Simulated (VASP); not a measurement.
# What goes wrong when the modes of GaP are computed with a bad input

Some phonon runs on GaP get a fault in the input on purpose. Which of them show, and how? The starting structure is a measured crystal structure from the Crystallography Open Database.

Method: Kohn-Sham DFT with plane waves and PAW; LDA, in VASP 6.6.1.

## (1) Starting point

It takes space group F-43m (No. 216, cubic). Conventional cell: a = 5.451 Å, b = 5.451 Å, c = 5.451 Å, α = 90.00°, β = 90.00°, γ = 90.00°. Nearest to Ga lie 4 P at 2.36 Å. P has 4 Ga at 2.36 Å nearest. Farther neighbours are not listed.

As a file:

```
Ga P
1.0
     0.00000    2.72525    2.72525
     2.72525    0.00000    2.72525
     2.72525    2.72525    0.00000
Ga P
1 1
Direct
  0.00000 0.00000 0.00000
  0.75000 0.75000 0.75000
```

## (2) Reference modes

The cell comes from a relaxation at this level, not shown (39.20 Å³).

Input file INCAR:

```
SYSTEM = GaP
PREC = Accurate
ENCUT = 450
EDIFF = 1E-08
NELM = 100
ISMEAR = 0
SIGMA = 0.03
LREAL = .FALSE.
ALGO = Normal
GGA = CA
LORBIT = 11
LWAVE = .FALSE.
LCHARG = .FALSE.
KPAR = 2
IBRION = 8
LEPSILON = .TRUE.
ISIF = 2
```

Input file POSCAR:

```
GaP
1.0
    0.0000000000      2.6962074752      2.6962074752
    2.6962074752      0.0000000000      2.6962074752
    2.6962074752      2.6962074752      0.0000000000
Ga P
1 1
Direct
    0.0000000000      0.0000000000      0.0000000000
    0.7500000000      0.7500000000      0.7500000000
```

Input file KPOINTS:

```
Automatic mesh
0
Gamma
8 8 8
0 0 0
```

Potentials, in the order of the species: Ga_d and P (LDA family, release 64).

Command:

```sh
$ mpirun -np 2 vasp_std
```

The log of the run:

```text
[banner, memory and clock lines left out]
running    2 mpi-ranks, on    1 nodes
 distrk:  each k-point on    1 cores,    2 groups
 distr:  one band on    1 cores,    1 groups

 POSCAR found type information on POSCAR GaP
 POSCAR found :  2 types and       2 ions
 LDA part: xc-table for (Slater(with rela. corr.)+CA(PZ))
 , standard interpolation
 POSCAR, INCAR and KPOINTS ok, starting setup
 FFT: planning ... GRIDC
 FFT: planning ... GRID_SOFT
 FFT: planning ... GRID
 WAVECAR not read
 entering main loop
       N       E                     dE             d eps       ncg     rms          rms(c)
DAV:   1     0.727432737509E+02    0.72743E+02   -0.88020E+03   770   0.182E+03
DAV:   2    -0.482161136306E+01   -0.77565E+02   -0.74920E+02   799   0.310E+02
DAV:   3    -0.106790281741E+02   -0.58574E+01   -0.58258E+01   974   0.733E+01
DAV:   4    -0.107825074497E+02   -0.10348E+00   -0.10342E+00   939   0.105E+01
DAV:   5    -0.107843397851E+02   -0.18323E-02   -0.18322E-02   948   0.116E+00    0.448E+00
DAV:   6    -0.105054103028E+02    0.27893E+00   -0.46032E-01  1167   0.130E+01    0.289E+00
DAV:   7    -0.104549848860E+02    0.50425E-01   -0.11066E-01   953   0.257E+00    0.108E+00
DAV:   8    -0.104503206703E+02    0.46642E-02   -0.13118E-02   867   0.154E+00    0.195E-01
DAV:   9    -0.104502911307E+02    0.29540E-04   -0.10810E-03  1132   0.512E-01    0.593E-02
DAV:  10    -0.104502895960E+02    0.15348E-05   -0.52911E-05  1139   0.913E-02    0.214E-02
DAV:  11    -0.104502957670E+02   -0.61710E-05   -0.78410E-06   925   0.481E-02    0.546E-03
DAV:  12    -0.104502955706E+02    0.19641E-06   -0.74797E-07  1049   0.129E-02    0.377E-03
DAV:  13    -0.104502955746E+02   -0.39845E-08   -0.11941E-07   849   0.336E-03    0.577E-04
DAV:  14    -0.104502955732E+02    0.13679E-08   -0.57205E-09   527   0.127E-03
   1 F= -.10450296E+02 E0= -.10450296E+02  d E =-.242047E-17
 Linear response reoptimize wavefunctions to high precision
DAV:   1    -0.104502955734E+02   -0.20555E-09   -0.17358E-09   717   0.455E-04
DAV:   2    -0.104502955734E+02   -0.27285E-11   -0.20617E-10   412   0.145E-04
 Linear response G [H, r] |phi>, progress :
  Direction:   1
       N       E                     dE             d eps       ncg     rms
RMM:   1    -0.409482410887E+02   -0.40948E+02    0.16551E+02   893   0.276E+02
RMM:   2    -0.505723601210E+02   -0.96241E+01   -0.44922E+01  1485   0.445E+01
RMM:   3    -0.513540949349E+02   -0.78173E+00   -0.58908E+00  1515   0.116E+01
RMM:   4    -0.514273257107E+02   -0.73231E-01   -0.43082E-01  1536   0.337E+00
RMM:   5    -0.514348564688E+02   -0.75308E-02   -0.41553E-02  1564   0.990E-01
RMM:   6    -0.514323105556E+02    0.25459E-02    0.90301E-03  1558   0.299E-01
RMM:   7    -0.514332364814E+02   -0.92593E-03    0.18275E-03  1594   0.114E-01
RMM:   8    -0.514334076009E+02   -0.17112E-03    0.49391E-04  1579   0.453E-02
RMM:   9    -0.514333840618E+02    0.23539E-04    0.79055E-04  1596   0.201E-02
RMM:  10    -0.514334491388E+02   -0.65077E-04    0.16429E-04  1558   0.998E-03
RMM:  11    -0.514334705402E+02   -0.21401E-04   -0.57987E-05  1412   0.514E-03
RMM:  12    -0.514334650788E+02    0.54613E-05   -0.26725E-06  1247   0.328E-03
RMM:  13    -0.514334660798E+02   -0.10010E-05   -0.12719E-05  1001   0.236E-03
RMM:  14    -0.514334658603E+02    0.21955E-06   -0.10394E-05   811   0.202E-03
RMM:  15    -0.514334660206E+02   -0.16037E-06   -0.12015E-05   697   0.186E-03
RMM:  16    -0.514334658790E+02    0.14164E-06   -0.10528E-05   649   0.181E-03
RMM:  17    -0.514334659288E+02   -0.49810E-07   -0.11209E-05   630   0.172E-03
RMM:  18    -0.514334659728E+02   -0.44032E-07   -0.12098E-05   604   0.172E-03
 Linear response G [H, r] |phi>, progress :
  Direction:   2
       N       E                     dE             d eps       ncg     rms
RMM:   1    -0.400280135162E+02   -0.40028E+02    0.13774E+02   905   0.275E+02
RMM:   2    -0.511792002175E+02   -0.11151E+02   -0.39239E+01  1477   0.442E+01
RMM:   3    -0.527165218656E+02   -0.15373E+01   -0.60931E+00  1489   0.117E+01
RMM:   4    -0.527967773811E+02   -0.80256E-01   -0.43269E-01  1524   0.339E+00
RMM:   5    -0.528048619410E+02   -0.80846E-02   -0.42296E-02  1550   0.953E-01
RMM:   6    -0.528023323308E+02    0.25296E-02    0.92463E-03  1569   0.286E-01
RMM:   7    -0.528032891097E+02   -0.95678E-03    0.16915E-03  1579   0.104E-01
RMM:   8    -0.528034499411E+02   -0.16083E-03    0.43988E-04  1572   0.411E-02
RMM:   9    -0.528034196238E+02    0.30317E-04    0.79703E-04  1587   0.175E-02
RMM:  10    -0.528034853328E+02   -0.65709E-04    0.15419E-04  1552   0.834E-03
RMM:  11    -0.528035056792E+02   -0.20346E-04   -0.46624E-05  1386   0.409E-03
RMM:  12    -0.528035007084E+02    0.49708E-05    0.37344E-06  1232   0.230E-03
RMM:  13    -0.528035010847E+02   -0.37632E-06    0.10774E-07   985   0.160E-03
RMM:  14    -0.528035015957E+02   -0.51100E-06   -0.49912E-06   791   0.124E-03
RMM:  15    -0.528035014410E+02    0.15472E-06   -0.34084E-06   696   0.117E-03
RMM:  16    -0.528035017117E+02   -0.27069E-06   -0.61555E-06   657   0.100E-03
RMM:  17    -0.528035015316E+02    0.18006E-06   -0.42926E-06   622   0.105E-03
RMM:  18    -0.528035018474E+02   -0.31578E-06   -0.76720E-06   597   0.951E-04
RMM:  19    -0.528035014920E+02    0.35536E-06   -0.29550E-06   551   0.993E-04
 Linear response G [H, r] |phi>, progress :
[...]
RMM:   6    -0.119461559897E+01   -0.32710E-02   -0.55665E-04  4880   0.156E-01    0.257E-02
RMM:   7    -0.119437570929E+01    0.23989E-03   -0.31817E-05  4826   0.577E-02    0.725E-03
RMM:   8    -0.119478115867E+01   -0.40545E-03   -0.95923E-06  5032   0.216E-02    0.100E-03
RMM:   9    -0.119473721204E+01    0.43947E-04   -0.15208E-06  5064   0.819E-03    0.506E-04
RMM:  10    -0.119473032253E+01    0.68895E-05    0.59884E-07  5046   0.301E-03    0.158E-04
RMM:  11    -0.119472912639E+01    0.11961E-05   -0.95300E-08  4997   0.124E-03    0.173E-04
RMM:  12    -0.119472469955E+01    0.44268E-05    0.72487E-08  4469   0.460E-04    0.420E-05
RMM:  13    -0.119472376166E+01    0.93789E-06    0.17237E-08  3332   0.188E-04    0.197E-05
RMM:  14    -0.119472484913E+01   -0.10875E-05    0.23322E-09  1919   0.906E-05    0.130E-05
RMM:  15    -0.119472562991E+01   -0.78078E-06   -0.22172E-09  1505   0.630E-05    0.123E-06
 change of polarisation eV/A/(eV/A) component  2 :     0.765     2.268     0.344
 dielectric tensor                  component  2 :     3.529    11.470     1.588
 Linear response to external field, progress :
  Direction:   3
       N       E                     dE             d eps       ncg     rms          rms(c)
RMM:   1    -0.137859394027E+00   -0.13786E+00    0.51850E+00  2749   0.970E+00
RMM:   2    -0.120355602579E+01   -0.10657E+01   -0.10135E-01  4732   0.212E+00    0.150E+00
RMM:   3    -0.116323983629E+01    0.40316E-01   -0.36454E-02  4734   0.124E+00    0.849E-01
RMM:   4    -0.118641672118E+01   -0.23177E-01   -0.42415E-02  4851   0.125E+00    0.153E-01
RMM:   5    -0.119134430631E+01   -0.49276E-02   -0.29302E-03  4786   0.384E-01    0.396E-02
RMM:   6    -0.119461634296E+01   -0.32720E-02   -0.55652E-04  4879   0.156E-01    0.257E-02
RMM:   7    -0.119437567509E+01    0.24067E-03   -0.31886E-05  4828   0.577E-02    0.726E-03
RMM:   8    -0.119478057492E+01   -0.40490E-03   -0.96001E-06  5032   0.216E-02    0.100E-03
RMM:   9    -0.119473640111E+01    0.44174E-04   -0.15188E-06  5064   0.819E-03    0.506E-04
RMM:  10    -0.119472891711E+01    0.74840E-05    0.59883E-07  5048   0.301E-03    0.158E-04
RMM:  11    -0.119472938922E+01   -0.47211E-06   -0.96933E-08  4996   0.124E-03    0.173E-04
RMM:  12    -0.119472424806E+01    0.51412E-05    0.74268E-08  4466   0.460E-04    0.421E-05
RMM:  13    -0.119472487793E+01   -0.62986E-06    0.15692E-08  3322   0.189E-04    0.197E-05
RMM:  14    -0.119472373414E+01    0.11438E-05    0.25994E-09  1934   0.924E-05    0.134E-05
RMM:  15    -0.119472385014E+01   -0.11600E-06   -0.55490E-09  1533   0.633E-05    0.139E-06
 change of polarisation eV/A/(eV/A) component  3 :     0.612     0.538     2.268
 dielectric tensor                  component  3 :     2.824     2.484    11.470
 Linear response DOF=           2
 Linear response progress:
  Degree of freedom:   1/  2
       N       E                     dE             d eps       ncg     rms          rms(c)
RMM:   1    -0.167149496054E+00   -0.16715E+00    0.11630E-01  3208   0.996E+00
RMM:   2    -0.165257898029E+00    0.18916E-02   -0.31827E-02  4568   0.167E+00    0.562E-02
RMM:   3    -0.165518488364E+00   -0.26059E-03   -0.41837E-03  4800   0.449E-01    0.422E-02
RMM:   4    -0.165277577309E+00    0.24091E-03   -0.80582E-04  4980   0.169E-01    0.104E-02
RMM:   5    -0.165327392451E+00   -0.49815E-04   -0.26498E-04  5016   0.459E-02    0.544E-03
RMM:   6    -0.165314100023E+00    0.13292E-04   -0.69580E-05  4961   0.175E-02    0.554E-04
RMM:   7    -0.165310830608E+00    0.32694E-05   -0.45884E-05  4996   0.722E-03    0.461E-04
RMM:   8    -0.165307156292E+00    0.36743E-05   -0.33835E-05  4980   0.317E-03    0.775E-05
RMM:   9    -0.165305806573E+00    0.13497E-05   -0.14520E-05  5032   0.140E-03    0.454E-05
RMM:  10    -0.165304821358E+00    0.98522E-06   -0.68293E-06  5120   0.643E-04    0.331E-05
RMM:  11    -0.165304397038E+00    0.42432E-06   -0.41850E-06  5025   0.292E-04    0.136E-05
RMM:  12    -0.165304131978E+00    0.26506E-06   -0.28521E-06  4900   0.144E-04    0.254E-06
RMM:  13    -0.165304072929E+00    0.59049E-07   -0.19540E-06  5209   0.699E-05    0.159E-06
RMM:  14    -0.165304005364E+00    0.67565E-07   -0.14537E-06  4842   0.332E-05    0.275E-07
RMM:  15    -0.165303967527E+00    0.37837E-07   -0.10867E-06  4247   0.168E-05    0.407E-07
RMM:  16    -0.165303931367E+00    0.36160E-07   -0.80286E-07  3476   0.886E-06    0.158E-07
RMM:  17    -0.165303867365E+00    0.64002E-07   -0.16427E-07  3304   0.524E-06    0.504E-08
 first order change of Fermi-energy   0.10935E-02
 force on displaced ion       1 direction 1 : -10.497  -0.000  -0.000
 Born effective charge ion    1 direction 1 :   2.049   0.000   0.000
 Linear response progress:
  Degree of freedom:   2/  2
       N       E                     dE             d eps       ncg     rms          rms(c)
RMM:   1    -0.507518343755E-01   -0.50752E-01    0.58542E-03  5434   0.210E+00
RMM:   2    -0.473614928158E-01    0.33903E-02   -0.71073E-03  4348   0.634E-01    0.123E-01
RMM:   3    -0.473872443546E-01   -0.25752E-04   -0.57965E-04  4806   0.197E-01    0.597E-02
RMM:   4    -0.476591147012E-01   -0.27187E-03   -0.13096E-04  4693   0.811E-02    0.115E-02
RMM:   5    -0.476685051375E-01   -0.93904E-05   -0.13855E-05  5022   0.279E-02    0.719E-03
RMM:   6    -0.476476269626E-01    0.20878E-04    0.21109E-07  4743   0.107E-02    0.351E-03
RMM:   7    -0.476512663768E-01   -0.36394E-05    0.63133E-07  4943   0.390E-03    0.214E-03
RMM:   8    -0.476493224182E-01    0.19440E-05    0.63145E-07  4829   0.146E-03    0.668E-05
RMM:   9    -0.476489492025E-01    0.37322E-06    0.30735E-08  4895   0.449E-04    0.114E-04
RMM:  10    -0.476486613431E-01    0.28786E-06    0.21477E-08  4759   0.153E-04    0.130E-05
RMM:  11    -0.476487736820E-01   -0.11234E-06    0.73459E-09  4844   0.586E-05    0.567E-06
RMM:  12    -0.476487288671E-01    0.44815E-07    0.61285E-09  4957   0.239E-05    0.120E-06
RMM:  13    -0.476487694144E-01   -0.40547E-07    0.21029E-09  4642   0.951E-06    0.128E-06
RMM:  14    -0.476487395277E-01    0.29887E-07    0.82276E-10  3180   0.370E-06    0.405E-07
RMM:  15    -0.476487268469E-01    0.12681E-07   -0.18502E-09  2126   0.202E-06    0.700E-08
 first order change of Fermi-energy  -0.93217E-03
 force on displaced ion       2 direction 1 : -10.486   0.000   0.000
 Born effective charge ion    2 direction 1 :  -2.189   0.000   0.000
 Born effective charges drift removed
 Linear response finished
```

It took 2 min on 2 MPI ranks of Intel Xeon 6975P-C (Granite Rapids), shared host; peak memory 0.45 GiB; 3.9 min of CPU time.

The logs omit lines about the potential files and the build; timing stands in the text.

OUTCAR, selected parts (step 2):

```text
ion  position               nearest neighbor table
   1  0.000  0.000  0.000-   2 2.33   2 2.33   2 2.33   2 2.33
   2  0.750  0.750  0.750-   1 2.33   1 2.33   1 2.33   1 2.33

  LATTYP: Found a face centered cubic cell.
 ALAT       =     5.3924149504

 Subroutine GETGRP returns: Found 24 space group operations
 (whereof 24 operations were pure point group operations)

The static configuration has the point symmetry T_d .

 Found     29 irreducible k-points:

   k-points           NKPTS =     29   k-points in BZ     NKDIM =     29   number of bands    NBANDS=     13

   dimension x,y,z NGX =    28 NGY =   28 NGZ =   28
   dimension x,y,z NGXF=    56 NGYF=   56 NGZF=   56

   ENCUT  =  450.0 eV  33.07 Ry    5.75 a.u.   6.60  6.60  6.60*2*pi/ulx,y,z

   NELECT =      18.0000    total number of electrons

 k-points in reciprocal lattice and weights: Automatic mesh
   0.00000000  0.00000000  0.00000000       0.002
   0.12500000  0.00000000  0.00000000       0.016
   0.25000000  0.00000000  0.00000000       0.016
   0.37500000  0.00000000  0.00000000       0.016
   0.50000000  0.00000000  0.00000000       0.008
   0.12500000  0.12500000  0.00000000       0.012
   0.25000000  0.12500000  0.00000000       0.047
   0.37500000  0.12500000  0.00000000       0.047
   0.50000000  0.12500000  0.00000000       0.047
[...]
-0.37500000  0.50000000  0.12500000       0.023
  -0.25000000  0.50000000  0.25000000       0.012

 average (electrostatic) potential at core
       1 -66.2679       2 -84.3133

  Total       -0.0057455     -0.0057455     -0.0057455     -0.0000000      0.0000000     -0.0000000
  in kB       -0.2348285     -0.2348285     -0.2348285     -0.0000000      0.0000000     -0.0000000
  external PRESSURE =      -0.2348285 kB  Pullay stress =       0.0000000 kB

  energy-cutoff  :      450.00
  volume of cell :       39.20
      direct lattice vectors                 reciprocal lattice vectors
     0.000000000  2.696207475  2.696207475    -0.185445669  0.185445669  0.185445669
     2.696207475  0.000000000  2.696207475     0.185445669 -0.185445669  0.185445669
     2.696207475  2.696207475  0.000000000     0.185445669  0.185445669 -0.185445669

 POSITION                                       TOTAL-FORCE (eV/Angst)
 -----------------------------------------------------------------------------------
      0.00000      0.00000      0.00000         0.000000      0.000000      0.000000
      4.04431      4.04431      4.04431        -0.000000     -0.000000     -0.000000
 -----------------------------------------------------------------------------------
    total drift:                               -0.000000     -0.000000     -0.000000

 MACROSCOPIC STATIC DIELECTRIC TENSOR (including local field effects in DFT)
 ------------------------------------------------------
          11.469652    -0.000000    -0.000000
           0.000000    11.469652     0.000000
          -0.000000    -0.000000    11.469652
 ------------------------------------------------------

 PIEZOELECTRIC TENSOR (including local field effects)  for field in x, y, z        (C/m^2)
          XX          YY          ZZ          XY          YZ          ZX
  --------------------------------------------------------------------------------
  x     0.00000    -0.00000     0.00000     0.00000     0.79163     0.00000
  y    -0.00000     0.00000     0.00000     0.00000     0.00000     0.79163
  z    -0.00000     0.00000     0.00000     0.79163     0.00000     0.00000

 BORN EFFECTIVE CHARGES (including local field effects) (in |e|, cummulative output)
 ---------------------------------------------------------------------------------
 ion    1
    1     2.12202     0.00000     0.00000
    2     0.00000     2.12202     0.00000
    3     0.00000     0.00000     2.12202
 ion    2
    1    -2.12202    -0.00000    -0.00000
    2    -0.00000    -2.12202    -0.00000
    3    -0.00000    -0.00000    -2.12202

 Eigenvectors and eigenvalues of the dynamical matrix
 ----------------------------------------------------

   1 f  =   10.933405 THz    68.696610 2PiTHz  364.699138 cm-1    45.216910 meV
             X         Y         Z           dx          dy          dz
      0.000000  0.000000  0.000000     0.000000    0.000000   -0.554816
      4.044311  4.044311  4.044311     0.000000    0.000000    0.831973

   2 f  =   10.933405 THz    68.696610 2PiTHz  364.699138 cm-1    45.216910 meV
             X         Y         Z           dx          dy          dz
      0.000000  0.000000  0.000000     0.000000    0.554816   -0.000000
      4.044311  4.044311  4.044311    -0.000000   -0.831973    0.000000

   3 f  =   10.933405 THz    68.696610 2PiTHz  364.699138 cm-1    45.216910 meV
             X         Y         Z           dx          dy          dz
      0.000000  0.000000  0.000000    -0.554816    0.000000   -0.000000
      4.044311  4.044311  4.044311     0.831973   -0.000000   -0.000000

   4 f/i=    0.002656 THz     0.016690 2PiTHz    0.088605 cm-1     0.010986 meV
             X         Y         Z           dx          dy          dz
      0.000000  0.000000  0.000000     0.730944   -0.379782   -0.116905
      4.044311  4.044311  4.044311     0.487442   -0.253264   -0.077960

   5 f/i=    0.002656 THz     0.016690 2PiTHz    0.088605 cm-1     0.010986 meV
             X         Y         Z           dx          dy          dz
      0.000000  0.000000  0.000000    -0.000000   -0.244765    0.795154
      4.044311  4.044311  4.044311     0.000000   -0.163225    0.530262

   6 f/i=    0.002656 THz     0.016690 2PiTHz    0.088605 cm-1     0.010986 meV
             X         Y         Z           dx          dy          dz
      0.000000  0.000000  0.000000     0.397368    0.698595    0.215042
      4.044311  4.044311  4.044311     0.264992    0.465870    0.143404

 MACROSCOPIC STATIC DIELECTRIC TENSOR IONIC CONTRIBUTION
 ------------------------------------------------------
           1.981173     0.000000     0.000000
           0.000000     1.981173     0.000000
           0.000000     0.000000     1.981173
 ------------------------------------------------------

 ELASTIC MODULI CONTR FROM IONIC RELAXATION (kBar)
 Direction    XX          YY          ZZ          XY          YZ          ZX
 --------------------------------------------------------------------------------
 XX          -0.0000     -0.0000     -0.0000     -0.0000      0.0000     -0.0000
 YY          -0.0000     -0.0000     -0.0000     -0.0000     -0.0000      0.0000
 ZZ          -0.0000     -0.0000     -0.0000      0.0000     -0.0000     -0.0000
 XY          -0.0000     -0.0000      0.0000   -230.2768      0.0000      0.0000
 YZ           0.0000     -0.0000     -0.0000      0.0000   -230.2768      0.0000
 ZX          -0.0000      0.0000     -0.0000      0.0000      0.0000   -230.2768
 --------------------------------------------------------------------------------

 PIEZOELECTRIC TENSOR IONIC CONTR  for field in x, y, z        (C/m^2)
          XX          YY          ZZ          XY          YZ          ZX
  --------------------------------------------------------------------------------
  x    -0.00000    -0.00000    -0.00000    -0.00000    -0.63556    -0.00000
  y    -0.00000    -0.00000    -0.00000    -0.00000    -0.00000    -0.63556
  z    -0.00000    -0.00000    -0.00000    -0.63556    -0.00000    -0.00000
```

Energies printed during the response cycles are not total energies of the cell.

Reference: the zone-centre mode is T2 364.7 cm⁻¹.

## Going back: too coarse a k mesh for the dielectric tensor

The dielectric tensor of the phonon run in step 2 comes from a 8×8×8 mesh. It converges far more slowly with the k mesh than the energy does, because the transitions with the least energy weigh most and often lie in a small part of the zone. VASP doesn't warn of that, so only denser meshes can show it.

The rerun has a denser mesh (without the modes, to save time). Changes to INCAR:

```diff
-KPAR = 2
+KPAR = 8
-IBRION = 8
```

KPOINTS:

```
Automatic mesh
0
Gamma
16 16 16
0 0 0
```

KPAR shares the k points among the ranks. The runs of the test:

| run | k mesh | ε∞ xx | Born charge xx of the first Ga (e) | Born charge xx of the first P (e) | wall time |
| --- | --- | --- | --- | --- | --- |
| first run | 8×8×8 | 11.470 | 2.122 | -2.122 | 2 min |
| the same again | 8×8×8 | 11.470 | 2.122 | -2.122 | 52 s |
| test | 12×12×12 | 10.686 | 2.069 | -2.069 | 77 s |
| rerun | 16×16×16 | 10.590 | 2.064 | -2.064 | 2.2 min |

The last two rows agree within 0.097 in ε∞ and 0.006 e, so these results are converged in this setting to about that. The first run was on 2 MPI ranks of Intel Xeon 6975P-C (Granite Rapids), shared host. The new runs used another build of VASP 6.6.1, on 8 MPI ranks of AMD EPYC (Zen 3) in a virtual machine, shared host.

ε∞ xx goes from 11.470 to 10.590 (-7.7 %), the Born charge xx of the first Ga goes from 2.122 to 2.064 e (-2.7 %) and the Born charge xx of the first P goes from -2.122 to -2.064 e (-2.7 %). The new values replace the first ones. The other numbers above are still those of the first settings.

[end of part 1 of 2]

[Lines on the potential files, build, host, timing and source positions are cut from VASP's logs without a mark.]

[Logs are printed without paths, hosts, clocks, repeated set-up lines and the standing remarks that a program may print on its own settings, such as how far it seeks lower states.]

[Hosts, paths, dates, database ids (printed as entryN), source tags and the programs' standing remarks are cut or masked in the printed files.]
